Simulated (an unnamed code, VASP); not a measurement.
# NiTe2: VASP beside the unnamed code, part 2 of 2

One calculation is typed for both programs; each brings its own data sets. How far apart do they land? Of the first pair: The structure shown is the start of the unnamed-code relaxation below; VASP solves that cell, so the two are compared at the walk's first step.

VASP 6.6.1 and the unnamed code.

So far. Step 4 (Side by side): The forces differ by 8.2 meV/Å r.m.s., which is 1.0 % of the r.m.s. force of 0.840 eV/Å (both taken over all components). Where the cell holds vacuum, a pressure given here is an average over it and none of the material.

### Step 6. VASP: single point, LDA, start cell, pair 2

Level of this step: LDA, no spin polarisation; plane waves and PAW (Ni, Te) (VASP).

The same cell, functional (in two slightly different forms), mesh and smearing now go to VASP, with its own data sets.

INCAR reads:

```
SYSTEM = NiTe2
PREC = Accurate
ENCUT = 520
EDIFF = 1E-06
NELM = 120
ISMEAR = 0
SIGMA = 0.1
LREAL = .FALSE.
ALGO = Normal
GGA = CA
NBANDS = 17
LASPH = .TRUE.
LORBIT = 11
LWAVE = .FALSE.
LCHARG = .FALSE.
ISIF = 2
LDIPOL = .TRUE.
IDIPOL = 3
DIPOL = 0.5 0.5 0.329
LVHAR = .TRUE.
GGA_COMPAT = .FALSE.
NELMDL = -8
KPAR = 2
```

POSCAR reads:

```
NiTe2
1.0
    3.5685380000      0.0000000000      0.0000000000
   -1.7842690000      3.0904450000      0.0000000000
    0.0000000000      0.0000000000     30.4240000000
Ni Te
1 2
Direct
    0.0000000000      0.0000000000      0.3286878780
    0.3333333873      0.6666667745      0.3763172824
    0.6666666127      0.3333332255      0.2810584736
```

KPOINTS reads:

```
Automatic mesh
0
Gamma
15 15 1
0 0 0
```

PAW data sets: Ni and Te (LDA family, release 64).

Run with:

```console
$ mpirun -np 2 vasp_std
```

Numbers of over 12 decimals in the logs are rounded to 6 here.

The program printed:

```text
[... set-up lines as in an earlier step ...]
 entering main loop
       N       E                     dE             d eps       ncg     rms          rms(c)
DAV:   1     0.139458546198E+03    0.13946E+03   -0.68678E+03   918   0.909E+02
DAV:   2    -0.223063435072E+01   -0.14169E+03   -0.13484E+03  1179   0.208E+02
DAV:   3    -0.152351858214E+02   -0.13005E+02   -0.12844E+02  1169   0.693E+01
DAV:   4    -0.156799629611E+02   -0.44478E+00   -0.44410E+00  1443   0.133E+01
[...]
DAV:  25    -0.145266884183E+02   -0.37353E-05   -0.90888E-08   826   0.325E-03    0.156E-03
DAV:  26    -0.145266903439E+02   -0.19257E-05   -0.73390E-08   838   0.283E-03    0.608E-04
DAV:  27    -0.145266906981E+02   -0.35419E-06   -0.80646E-09   934   0.747E-04
   1 F= -.14526691E+02 E0= -.14522058E+02  d E =-.926624E-02
```

From OUTCAR (step 6):

```text
  Total        0.1847789      0.1847789     -0.4676212      0.0000000     -0.0000000      0.0000000
  in kB        0.8823385      0.8823387     -2.2329403      0.0000000     -0.0000000      0.0000000
  external PRESSURE =      -0.1560877 kB  Pullay stress =       0.0000000 kB

 POSITION                                       TOTAL-FORCE (eV/Angst)
 -----------------------------------------------------------------------------------
      0.00000      0.00000     10.00000         0.000000      0.000000      0.000000
      0.00000      2.06030     11.44908        -0.000000      0.000000     -0.161196
      1.78427      1.03015      8.55092         0.000000     -0.000000      0.161196
 -----------------------------------------------------------------------------------
    total drift:                               -0.000000      0.000000      0.000248

  FREE ENERGIE OF THE ION-ELECTRON SYSTEM (eV)
  ---------------------------------------------------
  free  energy   TOTEN  =       -14.5266906981 eV

  energy  without entropy=      -14.5174244582  energy(sigma->0) =      -14.52205758

[... 3 further parts left out ...]
[key lines of the parts left out:]
E-fermi :  -2.1877
```

The run ends at a pressure of -0.02 GPa, with forces up to 0.16 eV/Å.

### Step 7. Comparison

What differs besides the data sets and the points named for the pairs above, as far as they apply: the data sets hold 50 valence electrons in the unnamed code (on its default PAW (the set named soft_2) files) and 22 in VASP; the cutoff is 420 eV in the unnamed code and 520 eV in VASP. Total energies have different zeros and are not compared.

Forces (eV/Å; atoms numbered as in POSCAR):

```tsv
atom	unnamed code x, y, z	VASP x, y, z
Ni1	0.000, 0.000, 0.000	0.000, 0.000, 0.000
Te2	0.000, 0.000, -0.181	0.000, 0.000, -0.161
Te3	0.000, 0.000, 0.181	0.000, 0.000, 0.161
```

The forces differ by 9.3 meV/Å r.m.s., which is 12.3 % of the r.m.s. force of 0.076 eV/Å (both taken over all components). Where the cell holds vacuum, a pressure given here is an average over it and none of the material.

### Step 8. VASP: zone-centre phonons, LDA

Second derivatives magnify differences that forces hide, and they need a tight electronic threshold.

Changes to INCAR since step 6:

```diff
@@ -2,7 +2,7 @@
 PREC = Accurate
-ENCUT = 520
-EDIFF = 1E-06
+ENCUT = 600
+EDIFF = 1E-08
 NELM = 120
-ISMEAR = 0
-SIGMA = 0.1
+ISMEAR = 1
+SIGMA = 0.15
 LREAL = .FALSE.
@@ -20,2 +20,3 @@
 LVHAR = .TRUE.
+IBRION = 8
 GGA_COMPAT = .FALSE.
```

POSCAR reads:

```
NiTe2
1.0
    3.6437744092      0.0000000000      0.0000000000
   -1.8218872046      3.1556012040      0.0000000000
    0.0000000000      0.0000000000     30.4240000000
Ni Te
1 2
Direct
    0.0000000000      0.0000000000      0.3286878780
    0.3333333333      0.6666666667      0.3738604238
    0.6666666667      0.3333333333      0.2835153322
```

KPOINTS is that of step 6.

Run with:

```console
$ mpirun -np 2 vasp_std
```

The program printed:

```text
[... set-up lines as in an earlier step ...]
 entering main loop
       N       E                     dE             d eps       ncg     rms          rms(c)
DAV:   1     0.145883687774E+03    0.14588E+03   -0.74105E+03   918   0.102E+03
DAV:   2    -0.107439877342E+01   -0.14696E+03   -0.14086E+03  1193   0.211E+02
DAV:   3    -0.152684600856E+02   -0.14194E+02   -0.14047E+02  1233   0.720E+01
DAV:   4    -0.157482266467E+02   -0.47977E+00   -0.46859E+00  1397   0.135E+01
[...]
DAV:  31    -0.145433528025E+02   -0.48624E-07    0.21018E-09   796   0.237E-04    0.101E-04
DAV:  32    -0.145433528177E+02   -0.15219E-07    0.23585E-09   849   0.969E-05    0.250E-05
DAV:  33    -0.145433528226E+02   -0.49442E-08    0.24591E-09   829   0.526E-05
   1 F= -.14543353E+02 E0= -.14542791E+02  d E =-.168670E-02
 Linear response reoptimize wavefunctions to high precision
DAV:   1    -0.145433528270E+02   -0.43508E-08    0.24654E-09   799   0.456E-05
DAV:   2    -0.145433528269E+02    0.10550E-09    0.24696E-09   846   0.122E-05
[...]
RMM:   9    -0.395607105811E-01    0.10884E-05   -0.24308E-08  6885   0.800E-04    0.286E-04
RMM:  10    -0.395609009600E-01   -0.19038E-06    0.22970E-08  6830   0.250E-04    0.184E-04
RMM:  11    -0.395608940483E-01    0.69117E-08    0.21611E-08  6799   0.119E-04    0.280E-05
 first order change of Fermi-energy   0.18269E-03
 force on displaced ion       2 direction 1 :  -5.398   0.002  -0.000
 Linear response progress:
  Degree of freedom:   4/  4
       N       E                     dE             d eps       ncg     rms          rms(c)
RMM:   1    -0.880607189908E-01   -0.88061E-01    0.87398E-02  2475   0.156E+00
RMM:   2    -0.817008968445E-01    0.63598E-02   -0.44681E-03  1568   0.659E-01    0.254E-01
RMM:   3    -0.794253325745E-01    0.22756E-02   -0.15201E-02  1657   0.588E-01    0.254E-01
RMM:   4    -0.760146802957E-01    0.34107E-02   -0.21322E-03  1296   0.403E-01    0.124E-01
[...]
RMM:  26    -0.762245616538E-01   -0.41601E-07    0.55016E-10  1363   0.945E-06    0.592E-07
RMM:  27    -0.762245781829E-01   -0.16529E-07    0.44441E-10  1273   0.910E-06    0.795E-07
RMM:  28    -0.762245865686E-01   -0.83857E-08   -0.38749E-10  1306   0.913E-06    0.144E-07
 first order change of Fermi-energy  -0.70218E+00
 force on displaced ion       2 direction 3 :  -0.000   0.000 -11.641
 Linear response finished
```

Parts of OUTCAR (step 8):

```text
  Total        0.0251292      0.0251292      0.0160526     -0.0000000      0.0000000      0.0000000
  in kB        0.1150904      0.1150904      0.0735200     -0.0000000      0.0000000      0.0000000
  external PRESSURE =       0.1012336 kB  Pullay stress =       0.0000000 kB

 POSITION                                       TOTAL-FORCE (eV/Angst)
 -----------------------------------------------------------------------------------
      0.00000      0.00000     10.00000        -0.000000     -0.000000     -0.000000
     -0.00000      2.10373     11.37433        -0.000000      0.000000      0.009885
      1.82189      1.05187      8.62567         0.000000     -0.000000     -0.009885
 -----------------------------------------------------------------------------------
    total drift:                                0.000000      0.000000      0.000054

[... 1 part as in an earlier step ...]

[... 1 further part left out ...]
```

Energies printed during the response cycles are not total energies of the cell.

### Step 9. The unnamed code: zone-centre phonons, LDA

The same cell, functional (in two slightly different forms), mesh and smearing now go to the unnamed code, which takes its cutoff from its data sets.

The cell is taken from a series of runs on this material, whose earlier steps may have relaxed, scaled, displaced or heated it; both programs get it as it stands.

input.yaml reads:

```yaml
crystal:
  lattice:
    - [3.6437744092, 0.0, 0.0]
    - [-1.8218872046, 3.155601204, 0.0]
    - [0.0, 0.0, 30.424]
  atoms:
    - { symbol: Ni, position: [0.0, 0.0, 0.328687878] }
    - { symbol: Te, position: [0.3333333333, 0.6666666667, 0.3738604238] }
    - { symbol: Te, position: [0.6666666667, 0.3333333333, 0.2835153322] }
  periodic: [true, true, false]
kpoints:
  mp_grid: { grid: [15, 15, 1] }
hamiltonian:
  xc: lda
scf:
  occupations: { method: methfessel_paxton, width: 0.15 }
output:
  eigenvalues: true
phonons:
  method: dfpt
```

Run with:

```console
$ dft run input.yaml --threads 8 --pin off --max-ram 14336MiB --backend cpu --events-out ev --progress --plain --runs-dir out
```

The program printed:

```text
[...]
ASR residual: 3.619e-5 → 0.000e0 eV/Å²; symmetrization residual: 6.642e-5 eV/Å²
  The last average, over the group as it would stand without the narrowing to the FFT grids, took up to 1.295e-5 eV/Å² of the zone centre's force constants
  ASR residual per site (eV/Å²): 3.62e-5 2.24e-5 2.79e-5
  Γ frequencies (cm⁻¹): 0.00 0.00 0.00 111.29 111.29 154.70 239.70 239.70 248.90
  non-analytic LO–TO correction: not included (Born effective charges unavailable; polar crystals: no LO–TO splitting at Γ)
[key lines of the parts left out:]
SCF converged after 13 iterations
Free energy (F): -19428.112093 eV
Fermi energy:    -4.716204 eV
```

Run time: 80 s. Hardware: 8 threads of Arm Neoverse V2, shared host.

### Step 10. Comparison

What differs besides the data sets and the points named for the pairs above, as far as they apply: the data sets hold 50 valence electrons in the unnamed code (on its default PAW (the set named soft_2) files) and 22 in VASP; the cutoff is 420 eV in the unnamed code and 600 eV in VASP. Total energies have different zeros and are not compared.

Both answers:

```tsv
quantity	unnamed code	VASP	difference
frequency 1 of the sorted lists (cm⁻¹)	0.0	-133.4	+133.4
```

That frequency is where the two lists differ most. Here are all the zone-centre modes by rising frequency (cm⁻¹; imaginary ones negative). Three are rigid translations and should lie at zero:

```tsv
program	modes
unnamed code	0.0, 0.0, 0.0, 111.3, 111.3, 154.7, 239.7, 239.7, 248.9
VASP	-133.4, 0.0, 0.0, 110.9, 110.9, 154.2, 205.0, 239.1, 239.1
```

Not compared: the zone-centre modes one by one (VASP has an acoustic mode far from zero). Where the cell holds vacuum, a pressure given here is an average over it and none of the material.

### Step 11. Results

| Property | Result |
| --- | --- |
| r.m.s. force difference (single point, LDA, start cell, pair 1) | 0.97 % of the r.m.s. force |
| r.m.s. force difference (single point, LDA, start cell, pair 2) | 9.3 meV/Å |
| difference in frequency 1 of the sorted lists (zone-centre phonons, LDA) | 133 cm⁻¹ |

**Reading.** The r.m.s. force difference is 9.3 meV/Å (single point, LDA, start cell, pair 2), within the 12 meV/Å picked in this series as the mark of a large difference. The data sets hold unlike numbers of valence electrons (50 in the unnamed code and 22 in VASP), so part of the differences may come from the potentials. What causes the difference of the zone-centre phonons, LDA pair stays open here. 4 further pairs of this series are not shown here. How closely two codes agree says nothing of how well the functional describes the real material.

### Correction: the dipole correction in a response run

The input of VASP's phonon run in step 8 combines linear response (IBRION = 8) with the dipole correction (LDIPOL). VASP doesn't warn of that, but in this version the combination can spoil the modes that move atoms along the normal. The modes show it: a free slab can be moved in any direction at no cost, so three of them must be zero, yet only two lie within 10 cm⁻¹ of zero.

The rerun leaves the dipole correction out. Changes to INCAR:

```diff
-LDIPOL = .TRUE.
-IDIPOL = 3
-DIPOL = 0.5 0.5 0.329
-LVHAR = .TRUE.
-KPAR = 2
+KPAR = 8
```

KPAR shares the k points among the ranks. The runs side by side:

| run | LDIPOL |
| --- | --- |
| first run | on |
| rerun | off |
| finite displacements | on |

The modes in cm⁻¹, with imaginary ones negative and each column sorted, so that a row need not be the same vibration throughout:

| no. | first run | rerun | finite displacements | unnamed code, unchanged |
| --- | --- | --- | --- | --- |
| 1 | -133.4 | -0.1 | -0.1 | 0.0 |
| 2 | 0.0 | -0.1 | -0.1 | 0.0 |
| 3 | 0.0 | -0.1 | 0.0 | 0.0 |
| 4 | 110.9 | 110.9 | 110.9 | 111.3 |
| 5 | 110.9 | 110.9 | 110.9 | 111.3 |
| 6 | 154.2 | 154.1 | 153.8 | 154.7 |
| 7 | 205.0 | 239.1 | 239.0 | 239.7 |
| 8 | 239.1 | 239.1 | 239.0 | 239.7 |
| 9 | 239.1 | 248.3 | 248.6 | 248.9 |

Finite displacements (IBRION = 6) are an independent check, and do work with the dipole correction. Row by row, the rerun and that check differ by at most 0.3 cm⁻¹. The first run was on 2 MPI ranks of Intel Xeon Platinum 8375C at 2.90GHz (Ice Lake), shared host. The new runs used another build of VASP 6.6.1, on 8 MPI ranks of AMD EPYC (Zen 3) in a virtual machine, shared host.

Row by row, the first run and the rerun differ most at no. 1 (-133.4 against -0.1 cm⁻¹), no. 7 (205.0 against 239.1 cm⁻¹) and no. 9 (239.1 against 248.3 cm⁻¹). Row by row, the rerun and the unnamed code differ by at most 0.7 cm⁻¹. These values supersede the first ones. Other numbers and conclusions above still rest on the first settings, and may be off too.

[Lines on the potential files, build, host, timing and source positions are cut from VASP's logs without a mark.]

[Logs are printed without paths, hosts, clocks, repeated set-up lines and the standing remarks that a program may print on its own settings, such as how far it seeks lower states.]

[Hosts, paths, dates, database ids (printed as entryN), source tags and the programs' standing remarks are cut or masked in the printed files.]

[VASP runs that did not converge can be left out without a line of their own.]
